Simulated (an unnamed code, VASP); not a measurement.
# CaF2 (Fluorite) in two plane-wave programs, part 2 of 2

One calculation is typed for both programs; each brings its own data sets. How far apart do they land?  Valence electrons are named where the data sets of a main pair hold unlike numbers.

VASP 6.6.1 and the unnamed code.

So far. Step 3 (VASP: band structure, PBE): The run ends at a pressure of -1.20 GPa.

### Step 6. The unnamed code: single point, PBE

Level of this step: the unnamed code beside VASP: Kohn-Sham DFT, plane waves, PBE (unnamed code).

With cell and atoms fixed, the geometry can't cause a difference; cores, projectors, grids and the points listed under the comparison can. The cell compared in this pair holds 41.96 Å³, against 40.74 Å³ for the pair before.

The input, input.yaml:

```yaml
crystal:
  lattice:
    - [0.0, 2.7580413626, 2.7580413626]
    - [2.7580413626, 0.0, 2.7580413626]
    - [2.7580413626, 2.7580413626, 0.0]
  atoms:
    - { symbol: Ca, position: [0.0, 0.0, 0.0] }
    - { symbol: F, position: [0.75, 0.75, 0.75] }
    - { symbol: F, position: [0.25, 0.25, 0.25] }
hamiltonian:
  xc: pbe
  pseudopotentials: { kind: paw }
kpoints:
  mp_grid: { grid: [6, 6, 6] }
scf:
  occupations: { method: gaussian, width: 0.01 }
  n_extra_bands: 4
output:
  forces: true
  stress: true
  eigenvalues: true
  write_density: true
  write_potential: true
  elf: true
  volumetric_format: npy
```

The run is started by

```bash
> dft run input.yaml --threads 2 --pin off --max-ram 4608MiB --backend cpu --events-out ev --progress --plain --runs-dir out
```

Numbers of over 12 decimals in the logs are rounded to 6 here.

Log:

```text
[...]
Crystal: 3 atoms, lattice volume = 41.960 Å³
Basis set: ecut = 420 eV, 869 PW (Γ), exchange–correlation on 54×54×54 points (8 copies of the dense FFT grid, shifted against one another)
Bands: 16, of which v1, the nominal top of the filled ones, is band 12 counted from 1 (11 counted from 0)
Symmetry: 48 space group operations
[...]
k-points: 16 of 216
[...]
--- Band table (eV; the first three rows and the last of 16) ---
  k-point 0: bands = [... 8 lower, 1.0330, 2.7953, 2.7953, 2.7953, 10.1725, 12.0993, 12.0993, 14.0388]
  k-point 1: bands = [... 8 lower, 1.2342, 2.5076, 2.6778, 2.6778, 10.8364, 12.1498, 12.1498, 13.8118]
  k-point 2: bands = [... 8 lower, 1.6220, 2.0348, 2.4111, 2.4111, 12.0448, 12.2498, 12.2498, 13.6343]
  k-point 15: bands = [... 8 lower, 1.7319, 2.3598, 2.7565, 2.9874, 11.3063, 12.5704, 12.7413, 13.1300]
[key lines of the parts left out:]
SCF converged after 6 iterations
Free energy (F): -3439.810481 eV
Fermi energy:    6.609496 eV
P = ⅓ Tr σ = -0.2156 GPa (-2.156 kbar)
```

Wall time 1.1 s (2 threads of Arm Neoverse N1, shared host); peak memory 0.27 GiB; 1.9 s of CPU time.

The run ends at a pressure of -0.22 GPa.

### Step 7. VASP: single point, PBE

The same cell, functional, mesh and smearing now go to VASP, with its own data sets.

The input, INCAR:

```
SYSTEM = CaF2
PREC = Accurate
ENCUT = 520
EDIFF = 1E-08
NELM = 100
ISMEAR = 0
SIGMA = 0.01
LREAL = .FALSE.
ALGO = Normal
GGA = PE
NBANDS = 18
LORBIT = 11
LWAVE = .TRUE.
LCHARG = .FALSE.
KPAR = 8
```

The input, POSCAR:

```
CaF2
1.0
    0.0000000000      2.7580413626      2.7580413626
    2.7580413626      0.0000000000      2.7580413626
    2.7580413626      2.7580413626      0.0000000000
Ca F
1 2
Direct
    0.0000000000      0.0000000000      0.0000000000
    0.7500000000      0.7500000000      0.7500000000
    0.2500000000      0.2500000000      0.2500000000
```

The input, KPOINTS:

```
Automatic mesh
0
Gamma
6 6 6
0 0 0
```

The projector-augmented-wave data sets are Ca_sv_GW and F_GW (PBE family, release 64).

The run is started by

```bash
> mpirun -np 8 vasp_std
```

Log:

```text
[banner, memory and clock lines left out]
running    8 mpi-ranks, on    1 nodes
[...]
[... a notice as in an earlier step ...]

 LDA part: xc-table for (Slater+PW92), standard interpolation
 POSCAR, INCAR and KPOINTS ok, starting setup
[...]
entering main loop
       N       E                     dE             d eps       ncg     rms          rms(c)
DAV:   1     0.321046845437E+03    0.32105E+03   -0.12253E+04   576   0.134E+03
DAV:   2     0.155298535752E+01   -0.31949E+03   -0.30899E+03   860   0.499E+02
DAV:   3    -0.251034519288E+02   -0.26656E+02   -0.26480E+02   848   0.165E+02
DAV:   4    -0.256013074382E+02   -0.49786E+00   -0.49667E+00   888   0.231E+01
[...]
DAV:  14    -0.223117911073E+02   -0.15928E-07   -0.39820E-07   688   0.655E-03    0.946E-04
DAV:  15    -0.223117911215E+02   -0.14210E-07   -0.12823E-08   740   0.101E-03    0.228E-04
DAV:  16    -0.223117911206E+02    0.88858E-09   -0.26424E-09   496   0.636E-04
   1 F= -.22311791E+02 E0= -.22311791E+02  d E =-.163813E-15
 writing wavefunctions
```

OUTCAR, selected parts (step 7):

```text
  Total       -0.9036418     -0.9036418     -0.9036418     -0.0000000     -0.0000000      0.0000000
  in kB      -34.5044092    -34.5044092    -34.5044092     -0.0000000     -0.0000000      0.0000000
  external PRESSURE =     -34.5044092 kB  Pullay stress =       0.0000000 kB

 POSITION                                       TOTAL-FORCE (eV/Angst)
 -----------------------------------------------------------------------------------
      0.00000      0.00000      0.00000        -0.000000      0.000000     -0.000000
      4.13706      4.13706      4.13706        -0.000000     -0.000000     -0.000000
      1.37902      1.37902      1.37902         0.000000      0.000000      0.000000
 -----------------------------------------------------------------------------------
    total drift:                                0.000000     -0.000000      0.000000

  FREE ENERGIE OF THE ION-ELECTRON SYSTEM (eV)
  ---------------------------------------------------
  free  energy   TOTEN  =       -22.3117911206 eV

  energy  without entropy=      -22.3117911206  energy(sigma->0) =      -22.31179112

[... 1 part as in an earlier step ...]

[... 2 further parts left out ...]
[key lines of the parts left out:]
E-fermi :   0.8321
```

The gap is read on the k-mesh alone, so it is an upper bound where the band edges lie off the mesh.

### Step 8. Differences

Compared:

```tsv
quantity	unnamed code	VASP	difference
gap on the k mesh (eV)	7.126	7.120	+0.006
```

Not compared: the pressure (VASP's GW data sets at this cutoff don't carry it). A gap on the mesh is an upper bound, since the band edges may lie between its points.

### Step 9. Other set-ups

Further runs change the set-up of one program: the unnamed code's method, potentials or start, or VASP's data sets, cutoff or form of LDA. The table gives that difference for each run.

```tsv
run	gap on the k mesh (eV)
as above	0.0064
The unnamed code's all-electron LAPW method	-7.4e-4
The unnamed code's larger PAW set (cutoff 1300 eV)	4.8e-4
norm-conserving potentials (cutoff 1320 eV)	-0.0066
```

Wall times of the further runs, in the table's order: the unnamed code 6 s, the unnamed code 3.6 s and the unnamed code 3.5 s, on 2 threads of Arm Neoverse N1, shared host.

### Step 10. What came out

| Item | Value |
| --- | --- |
| largest difference of a filled level at the path points (band structure, PBE) | 4.1 meV |
| difference in gap on the k mesh (single point, PBE) | 0.0064 eV |

What this shows: The difference in gap on the k mesh is 0.0064 eV (single point, PBE), within the 0.08 eV picked in this series as the mark of a large difference. Band structure, PBE, the unnamed code's all-electron LAPW method: the difference in gap over the path points goes from 0.0039 to -0.0037 eV. Band structure, PBE, the unnamed code's larger PAW set (cutoff 1300 eV): the difference in gap over the path points goes from 0.0039 to -0.0025 eV. Band structure, PBE, norm-conserving potentials (cutoff 1320 eV): the difference in gap over the path points goes from 0.0039 to -0.0096 eV. Single point, PBE, the unnamed code's all-electron LAPW method: the difference in gap on the k mesh goes from 0.0064 to -7.4e-4 eV. Single point, PBE, the unnamed code's larger PAW set (cutoff 1300 eV): the difference in gap on the k mesh goes from 0.0064 to 4.8e-4 eV. 1 further pair of this series is not shown here. Such differences can come from data sets, numerical settings and the points named under the comparisons, not from the functional's error against experiment.

### Rerun: too low a cutoff for the pressure

VASP's single point in step 7 has ENCUT = 520 eV. The stress converges more slowly with the cutoff than energy differences do. VASP takes it at a fixed set of plane waves, and what an incomplete set leaves out, the Pulay stress, makes the pressure too low and a relaxed cell too small. VASP doesn't warn of that.

Below, "first run" is VASP's single point in step 7. The reruns raise the cutoff. Changes from the first run's INCAR to the rerun's:

```diff
-ENCUT = 520
+ENCUT = 1300
```

Started by `mpirun -np 8 vasp_std`, the last run ends with:

```text
DAV:  14    -0.223111435341E+02    0.10851E-06   -0.77085E-07   702   0.875E-03    0.133E-03
DAV:  15    -0.223111435688E+02   -0.34659E-07   -0.20010E-08   716   0.159E-03    0.349E-04
DAV:  16    -0.223111435682E+02    0.55161E-09   -0.15915E-09   538   0.539E-04
   1 F= -.22311144E+02 E0= -.22311144E+02  d E =-.166016E-26
 writing wavefunctions
```

The runs side by side:

| run | ENCUT (eV) | pressure (GPa) | gap (eV) |
| --- | --- | --- | --- |
| first run | 520 | -3.45 | 7.120 |
| the same again | 520 | -3.45 | 7.120 |
| test | 680 | -0.64 | 7.116 |
| test | 830 | -0.78 | 7.118 |
| test | 1040 | -0.42 | 7.119 |
| rerun | 1300 | -0.42 | 7.119 |

The last two rows agree within 0.001 eV and 0.01 GPa, so the tabulated values have converged to about that. From 1040 eV on, VASP warns "PSMAXN for non-local potential too small": the cutoff passes the end of the projectors' tables, which is a reason not to raise it further than needed. The first run was on 8 MPI ranks of Intel Xeon 6975P-C (Granite Rapids), shared host. The later ones used another build of VASP 6.6.1, on AMD EPYC (Zen 3 and Zen 4) in virtual machines on shared hosts, so their times compare only roughly.

The following had the same fault, and got the rerun's setting too:

| run | quantity | first | rerun |
| --- | --- | --- | --- |
| PBE single point, POSCAR's first vector 3.862 Å (log not printed here) | pressure (GPa) | -1.20 | 1.98 |

The pressure goes from -3.45 to -0.42 GPa. This run's gap moves by 0.3 meV. The new pressure replaces the first one wherever that is printed or used.

Beside the unnamed code, whose run is unchanged (differences are the unnamed code less VASP):

| quantity | unnamed code | VASP, first | VASP, rerun | difference, first | difference, rerun |
| --- | --- | --- | --- | --- | --- |
| gap (eV), PBE single point, POSCAR's first vector 3.900 Å (step 7) and the unnamed code on PAW | 7.126 | 7.120 | 7.119 | +0.006 | +0.007 |
| gap (eV), PBE single point, POSCAR's first vector 3.900 Å (step 7) and the unnamed code on PAW accurate | 7.120 | 7.120 | 7.119 | 0.000 | +0.001 |

This hardly changes how far the two programs lie apart in the table.

[Lines on the potential files, build, host, timing and source positions are cut from VASP's logs without a mark.]

[Logs are printed without paths, hosts, clocks, repeated set-up lines and the standing remarks that a program may print on its own settings, such as how far it seeks lower states.]

[Hosts, paths, dates, database ids (printed as entryN), source tags and the programs' standing remarks are cut or masked in the printed files.]

[VASP runs that did not converge can be left out without a line of their own.]
